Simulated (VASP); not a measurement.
**Mesh, vacuum, cutoff and functional for Mo(110)**

Wanted: the error that each setting leaves in the work function or ionisation potential of Mo(110).

Calculated with VASP 6.6.1; PBEsol; plane waves and PAW (Mo), in the first sound run; inputs show where later runs differ.

## (1) The structure

The cell holds 7 atoms: 7 Mo. Its edges and angles: a = 2.728 Å, b = 2.728 Å, c = 31.364 Å, α = 90.0°, β = 90.0°, γ = 70.5°. Vacuum lies along c.

Structure file:

```xyz
7
Lattice="2.2274 -1.5750 0.0000 2.2274 1.5750 0.0000 0.0000 0.0000 31.3643" Properties=species:S:1:pos:R:3
Mo    0.0000    0.0000    9.0000
Mo    2.2274    0.0000   11.2274
Mo    0.0000    0.0000   13.4548
Mo    2.2274    0.0000   15.6822
Mo    0.0000    0.0000   17.9095
Mo    2.2274    0.0000   20.1369
Mo    0.0000    0.0000   22.3643
```

## (2) The base run

The base run sets the number that all others are held against.

Contents of INCAR:

```
SYSTEM = Mo
PREC = Normal
ENCUT = 350
EDIFF = 1E-06
NELM = 120
ISMEAR = 1
SIGMA = 0.1
LREAL = .FALSE.
ALGO = Normal
GGA = PS
NBANDS = 28
LORBIT = 11
LWAVE = .FALSE.
LCHARG = .FALSE.
KPAR = 4
IDIPOL = 3
LDIPOL = .TRUE.
DIPOL = 0.5 0.5 0.5
LVHAR = .TRUE.
LVACPOTAV = .TRUE.
NEDOS = 1500
```

Contents of POSCAR:

```
Mo
1.0
    2.2273863607     -1.5750000000      0.0000000000
    2.2273863607      1.5750000000      0.0000000000
    0.0000000000      0.0000000000     31.3643181644
Mo
7
Direct
    0.0000000000      0.0000000000      0.2869502838
    0.5000000000      0.5000000000      0.3579668559
    0.0000000000      0.0000000000      0.4289834279
    0.5000000000      0.5000000000      0.5000000000
    0.0000000000      0.0000000000      0.5710165721
    0.5000000000      0.5000000000      0.6420331441
    0.0000000000      0.0000000000      0.7130497162
```

Contents of KPOINTS:

```
Automatic mesh
0
Gamma
10 10 1
0 0 0
```

PAW data sets: Mo (PBE family, release 64).

Started as:

```sh
mpirun -np 4 vasp_std
```

The log of the run:

```text
[banner, memory and clock lines left out]
running    4 mpi-ranks, on    1 nodes
 distrk:  each k-point on    1 cores,    4 groups
 distr:  one band on    1 cores,    1 groups

 POSCAR found type information on POSCAR Mo
 POSCAR found :  1 types and       7 ions
|                                                                             |
|               ----> ADVICE to this user running VASP <----                  |
|                                                                             |
|     You enforced a specific xc type in the INCAR file but a different       |
|     [... a line on the potential file left out ...]
|     I HOPE YOU KNOW WHAT YOU ARE DOING!                                     |
|                                                                             |

 LDA part: xc-table for (Slater+PW92), standard interpolation
 POSCAR, INCAR and KPOINTS ok, starting setup
 FFT: planning ... GRIDC
 FFT: planning ... GRID_SOFT
 FFT: planning ... GRID
 WAVECAR not read
 entering main loop
       N       E                     dE             d eps       ncg     rms          rms(c)
DAV:   1     0.156006688639E+03    0.15601E+03   -0.13901E+04  1744   0.900E+02
DAV:   2    -0.660573505481E+02   -0.22206E+03   -0.21149E+03  2312   0.230E+02
DAV:   3    -0.848958252453E+02   -0.18838E+02   -0.18107E+02  2508   0.592E+01
DAV:   4    -0.859970322176E+02   -0.11012E+01   -0.10610E+01  2760   0.134E+01
DAV:   5    -0.860567834477E+02   -0.59751E-01   -0.57815E-01  2772   0.255E+00    0.371E+01
DAV:   6    -0.992928648584E+02   -0.13236E+02   -0.13671E+02  3128   0.422E+01    0.281E+01
DAV:   7    -0.149927022798E+03   -0.50634E+02   -0.12290E+03  3240   0.106E+02    0.469E+01
DAV:   8    -0.102220471111E+03    0.47707E+02   -0.21302E+02  2492   0.653E+01    0.252E+01
DAV:   9    -0.793035493997E+02    0.22917E+02   -0.19052E+02  3100   0.409E+01    0.941E+00
DAV:  10    -0.798446053068E+02   -0.54106E+00   -0.44555E+01  2700   0.227E+01    0.616E+00
DAV:  11    -0.800816845350E+02   -0.23708E+00   -0.40128E+00  2748   0.829E+00    0.590E+00
DAV:  12    -0.800638894685E+02    0.17795E-01   -0.33881E-01  2808   0.202E+00    0.574E+00
DAV:  13    -0.800363866088E+02    0.27503E-01   -0.69814E-02  2820   0.702E-01    0.551E+00
DAV:  14    -0.798013488507E+02    0.23504E+00   -0.48993E-01  2512   0.314E+00    0.367E+00
DAV:  15    -0.797491242869E+02    0.52225E-01   -0.70015E-02  2444   0.126E+00    0.309E+00
DAV:  16    -0.797270986945E+02    0.22026E-01   -0.33393E-02  2920   0.844E-01    0.249E+00
DAV:  17    -0.796978870050E+02    0.29212E-01   -0.40843E-02  2840   0.101E+00    0.201E+00
DAV:  18    -0.796259986228E+02    0.71888E-01   -0.30364E-01  2868   0.219E+00    0.526E-01
DAV:  19    -0.796278957180E+02   -0.18971E-02   -0.17829E-02  2348   0.747E-01    0.584E-01
DAV:  20    -0.796268843253E+02    0.10114E-02   -0.33158E-03  3076   0.171E-01    0.385E-01
DAV:  21    -0.796245095026E+02    0.23748E-02   -0.87527E-03  2692   0.430E-01    0.120E-01
DAV:  22    -0.796246769184E+02   -0.16742E-03   -0.61896E-04  2424   0.134E-01    0.861E-02
DAV:  23    -0.796248028607E+02   -0.12594E-03   -0.91677E-04  2828   0.140E-01    0.423E-02
DAV:  24    -0.796248429637E+02   -0.40103E-04   -0.85687E-05  2324   0.509E-02    0.364E-02
DAV:  25    -0.796248500978E+02   -0.71340E-05   -0.62308E-05  2800   0.433E-02    0.164E-02
DAV:  26    -0.796248972376E+02   -0.47140E-04   -0.85135E-05  2792   0.443E-02    0.162E-02
DAV:  27    -0.796249086796E+02   -0.11442E-04   -0.16189E-05  2596   0.326E-02    0.970E-03
DAV:  28    -0.796249084845E+02    0.19506E-06    0.23694E-05  1680   0.897E-03    0.799E-03
DAV:  29    -0.796249132859E+02   -0.48014E-05    0.12188E-05  2264   0.122E-02    0.714E-03
DAV:  30    -0.796249116226E+02    0.16633E-05    0.24061E-05  1664   0.954E-03    0.268E-03
DAV:  31    -0.796249122043E+02   -0.58170E-06    0.20985E-05  1296   0.494E-03    0.206E-03
DAV:  32    -0.796249112806E+02    0.92375E-06    0.19185E-05  1208   0.338E-03    0.186E-03
DAV:  33    -0.796249096912E+02    0.15894E-05    0.24814E-05  1188   0.236E-03    0.155E-03
DAV:  34    -0.796249086196E+02    0.10715E-05    0.24730E-05  1164   0.197E-03    0.907E-04
DAV:  35    -0.796249077793E+02    0.84035E-06    0.17914E-05  1152   0.130E-03    0.557E-04
DAV:  36    -0.796249072846E+02    0.49473E-06    0.14063E-05  1128   0.114E-03    0.354E-04
DAV:  37    -0.796249061061E+02    0.11784E-05    0.13543E-05  1112   0.786E-04    0.398E-04
DAV:  38    -0.796249049570E+02    0.11492E-05    0.12654E-05  1096   0.575E-04    0.234E-04
DAV:  39    -0.796249036703E+02    0.12867E-05    0.12937E-05  1084   0.396E-04    0.117E-04
DAV:  40    -0.796249025103E+02    0.11600E-05    0.11609E-05  1084   0.244E-04    0.113E-04
DAV:  41    -0.796249015149E+02    0.99537E-06    0.99234E-06  1068   0.153E-04
|                                                                             |
|           W    W    AA    RRRRR   N    N  II  N    N   GGGG   !!!           |
|           W    W   A  A   R    R  NN   N  II  NN   N  G    G  !!!           |
|           W    W  A    A  R    R  N N  N  II  N N  N  G       !!!           |
|           W WW W  AAAAAA  RRRRR   N  N N  II  N  N N  G  GGG   !            |
|           WW  WW  A    A  R   R   N   NN  II  N   NN  G    G                |
|           W    W  A    A  R    R  N    N  II  N    N   GGGG   !!!           |
|                                                                             |
|     Did not find any points to average over, which means that no vacuum     |
|     field-free region was found. Please increase the size of  your cell     |
|     in the dimension of the dipole correction to obtain accurate            |
|     workfunction values.                                                    |
|                                                                             |

|                                                                             |
|               ----> ADVICE to this user running VASP <----                  |
|                                                                             |
|     Your highest band is occupied at some k-points! Unless you are          |
|     performing a calculation for an insulator or semiconductor, without     |
|     unoccupied bands, you have included TOO FEW BANDS!! Please increase     |
|     the parameter NBANDS in file INCAR to ensure that the highest band      |
|     is unoccupied at all k-points. It is always recommended to include      |
|     a few unoccupied bands to accelerate the convergence of                 |
|     molecular-dynamics runs (even for insulators or semiconductors),        |
|     since the presence of unoccupied bands improves wavefunction            |
|     prediction and helps to suppress 'band-crossings'.                      |
|                                                                             |

   1 F= -.79624902E+02 E0= -.79622720E+02  d E =-.654594E-02
```

The job ended after 53 s (4 MPI ranks of AMD EPYC 7R43, shared host; peak memory 0.7 GiB; 3.4 min of CPU time).

Lines that name or quote the potential files are left out of all logs, and their timing lines are given in words.

OUTCAR, selected parts (step 2):

```text
ion  position               nearest neighbor table
   1  0.000  0.000  0.287-   2 2.73   2 2.73   2 3.15   2 3.15
   2  0.500  0.500  0.358-   3 2.73   3 2.73   1 2.73   1 2.73   3 3.15   3 3.15   1 3.15   1 3.15

  LATTYP: Found a base centered orthorhombic cell.
 ALAT       =     3.1500000000
 B/A-ratio  =     1.4142135623
 C/A-ratio  =     9.9569264014

 Subroutine GETGRP returns: Found  8 space group operations
 (whereof  8 operations were pure point group operations)

The static configuration has the point symmetry D_2h.

 Found     31 irreducible k-points:

   k-points           NKPTS =     31   k-points in BZ     NKDIM =     31   number of bands    NBANDS=     28

   dimension x,y,z NGX =    12 NGY =   12 NGZ =  144
   dimension x,y,z NGXF=    24 NGYF=   24 NGZF=  288

   ENCUT  =  350.0 eV  25.72 Ry    5.07 a.u.   4.16  4.16 47.84*2*pi/ulx,y,z

   NELECT =      42.0000    total number of electrons

 k-points in reciprocal lattice and weights: Automatic mesh
   0.00000000  0.00000000  0.00000000       0.010
   0.10000000  0.00000000  0.00000000       0.040
   0.20000000  0.00000000  0.00000000       0.040
   0.30000000  0.00000000  0.00000000       0.040
   0.40000000 -0.00000000  0.00000000       0.040
   0.50000000  0.00000000  0.00000000       0.020
   0.10000000  0.10000000  0.00000000       0.020
   0.20000000  0.10000000  0.00000000       0.040
   0.30000000  0.10000000  0.00000000       0.040
[...]
-0.40000000  0.40000000  0.00000000       0.020
   0.50000000  0.50000000  0.00000000       0.010

 dipolmoment           0.000000      0.000000     -0.000000 electrons x Angstroem

 average (electrostatic) potential at core
       1 -42.2190       2 -42.4340       3 -42.3827       4 -42.3941       5 -42.3827
       6 -42.4340       7 -42.2190

 E-fermi :   0.9765

 k-point     1 :       0.0000    0.0000    0.0000
  band No.  band energies     occupation
    ...
     18      -0.4154      2.00000
     19      -0.2392      2.00000
     20      -0.0843      2.00000
     21       0.3030      2.00000
     22       0.7983      2.03028
     23       1.1693     -0.02000
     24       1.6562     -0.00000
     25       2.0598     -0.00000
     26       2.0910     -0.00000
     27       2.2301     -0.00000
    ...

 k-point     2 :       0.1000    0.0000    0.0000
  band No.  band energies     occupation
    ...
     18      -0.4889      2.00000
     19      -0.1379      2.00000
     20      -0.0222      2.00000
     21       0.3310      2.00000
     22       0.6022      2.00000
     23       1.0495      0.06028
     24       1.2909     -0.00008
     25       1.5871     -0.00000
     26       1.8607     -0.00000
     27       1.9036     -0.00000
    ...

 k-point     3 :       0.2000    0.0000    0.0000
  band No.  band energies     occupation
    ...
     19      -0.4674      2.00000
     20      -0.0752      2.00000
     21       0.0081      2.00000
     22       0.8534      2.07091
     23       0.9402      1.57197
     24       1.4455     -0.00000
     25       1.8581     -0.00000
     26       1.8761     -0.00000
     27       1.9297     -0.00000
     28       2.0716     -0.00000

  Total      -10.3558811     -9.5677231     -7.4588453      0.0000000      0.0000000      0.0000000
  in kB      -75.3972795    -69.6589974    -54.3050505      0.0000000      0.0000000      0.0000000
  external PRESSURE =     -66.4537758 kB  Pullay stress =       0.0000000 kB

  energy-cutoff  :      350.00
  volume of cell :      220.06
      direct lattice vectors                 reciprocal lattice vectors
     2.227386361 -1.575000000  0.000000000     0.224478343 -0.317460317  0.000000000
     2.227386361  1.575000000  0.000000000     0.224478343  0.317460317  0.000000000
     0.000000000  0.000000000 31.364318164     0.000000000  0.000000000  0.031883365

 POSITION                                       TOTAL-FORCE (eV/Angst)
 -----------------------------------------------------------------------------------
      0.00000      0.00000      9.00000        -0.000000      0.000000      0.995463
      2.22739      0.00000     11.22739         0.000000      0.000000     -0.657619
      0.00000      0.00000     13.45477        -0.000000      0.000000     -0.060945
      2.22739      0.00000     15.68216         0.000000     -0.000000      0.000000
      0.00000      0.00000     17.90955        -0.000000      0.000000      0.060945
      2.22739      0.00000     20.13693        -0.000000      0.000000      0.657619
      0.00000      0.00000     22.36432         0.000000      0.000000     -0.995463
 -----------------------------------------------------------------------------------
    total drift:                                0.000000      0.000000      0.000000

  FREE ENERGIE OF THE ION-ELECTRON SYSTEM (eV)
  ---------------------------------------------------
  free  energy   TOTEN  =       -79.6249015149 eV

  energy  without entropy=      -79.6183555711  energy(sigma->0) =      -79.62271953

 vacuum level on the upper side and lower side of the slab         5.790         5.790

 total charge
# of ion       s       p       d       tot
------------------------------------------
    1        0.494   0.395   4.247   5.137
    2        0.516   0.553   4.310   5.379
    3        0.516   0.560   4.313   5.390
    4        0.517   0.570   4.297   5.384
    5        0.516   0.560   4.313   5.390
    6        0.516   0.553   4.310   5.379
    7        0.494   0.395   4.247   5.137
--------------------------------------------------
tot          3.571   3.587  30.038  37.196

[... 3 further parts left out ...]
```

The PAW data sets were made with PBE, which is usual practice but a small mismatch for other functionals. The data set Mo keeps the semicore shell frozen, which is cheaper and a little less accurate.

This step gave:

* electronic cycles: 41
* electrons: 42
* free energy (TOTEN): -79.6249 eV
* energy at zero smearing: -79.6227 eV
* Fermi energy: 0.9765 eV
* labelled metallic, from the levels on this mesh: yes
* dipole moment: 0, 0, 0 e·Å
* vacuum levels: 5.79, 5.79 eV
* work functions of the upper and lower face: 4.814, 4.814 eV
* highest filled level below the vacuum: 4.814 eV

The planar average of the electrostatic potential oscillates, so the rows of the table below give means over windows of 2.18 Å about each position, cut where the curve ends. Its maxima inside the range that stand out by 2 % of the span (Å: eV): 10.1: -1.94, 12.3: -2.13, 14.6: -2.05, 16.8: -2.05, 19.1: -2.13, 21.2: -1.94. Its minima: 9.0: -10.5, 11.2: -11.1, 13.5: -10.9, 15.7: -10.9, 17.9: -10.9, 20.1: -11.1, 22.3: -10.5.

Zero at the Fermi level. Planar average of the electrostatic potential against height; means over each step:

```csv
height (Å),planar average of the electrostatic potential (eV)
1.09,4.81
3.27,4.81
5.45,4.78
7.63,0.350
9.81,-6.45
11.99,-6.72
14.17,-6.67
16.35,-6.66
18.53,-6.73
20.71,-6.68
22.89,-4.94
25.07,4.56
27.25,4.81
29.43,4.81
```

Density of states in the PAW spheres, an atom over height of the layer and energy from the Fermi level.

Values in states/eV, 22 rows by 7 columns, each cell a mean:
```
1.21 0.90 0.88 0.88 0.88 0.90 1.21
1.12 0.55 0.58 0.65 0.58 0.55 1.12
0.90 0.39 0.38 0.28 0.38 0.39 0.90
0.93 0.33 0.38 0.30 0.38 0.33 0.93
1.27 0.77 0.77 0.81 0.77 0.77 1.27
1.57 1.18 1.44 1.54 1.44 1.18 1.57
1.12 0.97 1.18 1.23 1.18 0.97 1.12
1.18 1.07 1.00 0.97 1.00 1.07 1.18
1.40 1.55 1.31 1.43 1.31 1.55 1.40
0.97 1.58 1.66 1.45 1.66 1.58 0.97
0.80 1.05 0.90 0.94 0.90 1.05 0.80
1.17 1.33 1.01 1.21 1.01 1.33 1.17
0.52 1.26 1.22 1.20 1.22 1.26 0.52
0.41 1.06 1.05 0.84 1.05 1.06 0.41
0.16 0.58 0.80 0.84 0.80 0.58 0.16
0.06 0.15 0.14 0.15 0.14 0.15 0.06
0.02 0.07 0.08 0.08 0.08 0.07 0.02
0.03 0.08 0.08 0.06 0.08 0.08 0.03
0.01 0.03 0.05 0.05 0.05 0.03 0.01
0.00 0.01 0.02 0.02 0.02 0.01 0.00
0.00 0.00 0.00 0.00 0.00 0.00 0.00
0.00 0.00 0.00 0.00 0.00 0.00 0.00
```
Columns: height of the layer (Å) from 9 to 22.4; rows upwards: energy from the Fermi level (eV) from -7.9 to 0.5.

Force by atom:

```
atom  x (eV/Å)  y (eV/Å)  z (eV/Å)   size
 Mo1     0.000     0.000     0.995  0.995
 Mo2     0.000     0.000    -0.658  0.658
 Mo3     0.000     0.000    -0.061  0.061
 Mo4     0.000     0.000     0.000  0.000
 Mo5     0.000     0.000     0.061  0.061
 Mo6     0.000     0.000     0.658  0.658
 Mo7     0.000     0.000    -0.995  0.995
```

The highest filled level lies 4.81 eV below the vacuum at the upper face.

Only the dipole across the slab is computed (IDIPOL = 3); zeros along the plane are no results.

The program warns that the highest band is occupied in this run, so too few bands may distort its numbers.

The map of layer states is cut here 0.5 eV above the Fermi level, so it leaves out the states above that.

## A check: too few bands and LASPH was left off

The log of the single point in step 2 has this warning:

```text
 -----------------------------------------------------------------------------
|                                                                             |
|               ----> ADVICE to this user running VASP <----                  |
|                                                                             |
|     Your highest band is occupied at some k-points! Unless you are          |
|     performing a calculation for an insulator or semiconductor, without     |
|     unoccupied bands, you have included TOO FEW BANDS!! Please increase     |
|     the parameter NBANDS in file INCAR to ensure that the highest band      |
|     is unoccupied at all k-points. It is always recommended to include      |
|     a few unoccupied bands to accelerate the convergence of                 |
|     molecular-dynamics runs (even for insulators or semiconductors),        |
|     since the presence of unoccupied bands improves wavefunction            |
|     prediction and helps to suppress 'band-crossings'.                      |
|                                                                             |
 -----------------------------------------------------------------------------
```

With 28 bands, the top one holds electrons at some k points. With no empty band above it, the run can't tell whether further states should hold some too. If they should, the Fermi level and all that follows from it are off.

The input of the same run doesn't set LASPH, which is off by default. Inside the PAW spheres, exchange and correlation then miss part of what the density's non-spherical shape contributes. That usually matters most for d and f shells, such as those of Mo, and VASP doesn't warn of it.

The log of the same run has this warning:

```text
 -----------------------------------------------------------------------------
|                                                                             |
|           W    W    AA    RRRRR   N    N  II  N    N   GGGG   !!!           |
|           W    W   A  A   R    R  NN   N  II  NN   N  G    G  !!!           |
|           W    W  A    A  R    R  N N  N  II  N N  N  G       !!!           |
|           W WW W  AAAAAA  RRRRR   N  N N  II  N  N N  G  GGG   !            |
|           WW  WW  A    A  R   R   N   NN  II  N   NN  G    G                |
|           W    W  A    A  R    R  N    N  II  N    N   GGGG   !!!           |
|                                                                             |
|     Did not find any points to average over, which means that no vacuum     |
|     field-free region was found. Please increase the size of  your cell     |
|     in the dimension of the dipole correction to obtain accurate            |
|     workfunction values.                                                    |
|                                                                             |
 -----------------------------------------------------------------------------
```

Levels are measured from the potential in the vacuum, so it has to be flat there. Widening the vacuum shows whether it was wide enough.

The rerun has more bands, turns LASPH on and has 16 Å more vacuum, with the slab unchanged. Changes to INCAR:

```diff
-NBANDS = 28
+NBANDS = 48
+LASPH = .TRUE.
```

Started by `mpirun -np 4 vasp_std`, it ends with:

```text
DAV:  32    -0.796364163485E+02   -0.32046E-05   -0.10884E-07  2408   0.110E-03    0.130E-03
DAV:  33    -0.796364182303E+02   -0.18818E-05   -0.17063E-07  2288   0.138E-03    0.113E-03
DAV:  34    -0.796364190308E+02   -0.80054E-06   -0.29598E-08  2128   0.776E-04
```

The runs side by side:

| run | bands | LASPH | cell height (Å) | work function, upper face (eV) | wall time |
| --- | --- | --- | --- | --- | --- |
| first run | 28 | off | 31.4 | 4.814 | 53 s |
| the same again | 28 | off | 31.4 | 4.814 | 49 s |
| test | 40 | on | 39.4 | 4.814 | 71 s |
| rerun | 48 | on | 47.4 | 4.816 | 89 s |

The last two rows agree within 0.002 eV, so these results are converged in these settings to about that. The warning on the bands is gone from the rerun's log. The rerun's log still has the warning on the vacuum. The first run was on 4 MPI ranks of AMD EPYC 7R43 (Zen 3), shared host. The new runs used another build of VASP 6.6.1, on 4 MPI ranks of AMD EPYC (Zen 4) in a virtual machine, shared host.

The work function at the upper face goes from 4.814 to 4.816 eV (0.0 %). The other numbers above are still those of the first settings.

[end of part 1 of 6]

[Lines on the potential files, build, host, timing and source positions are cut from VASP's logs without a mark.]

[Logs are printed without paths, hosts, clocks, repeated set-up lines and the standing remarks that a program may print on its own settings, such as how far it seeks lower states.]

[Hosts, paths, dates, database ids (printed as entryN), source tags and the programs' standing remarks are cut or masked in the printed files.]

[Runs that stopped without an error message from VASP are left out.]

[In band tables of VASP the shares of atoms and orbitals are scaled to a sum of 1 inside the atoms' spheres.]
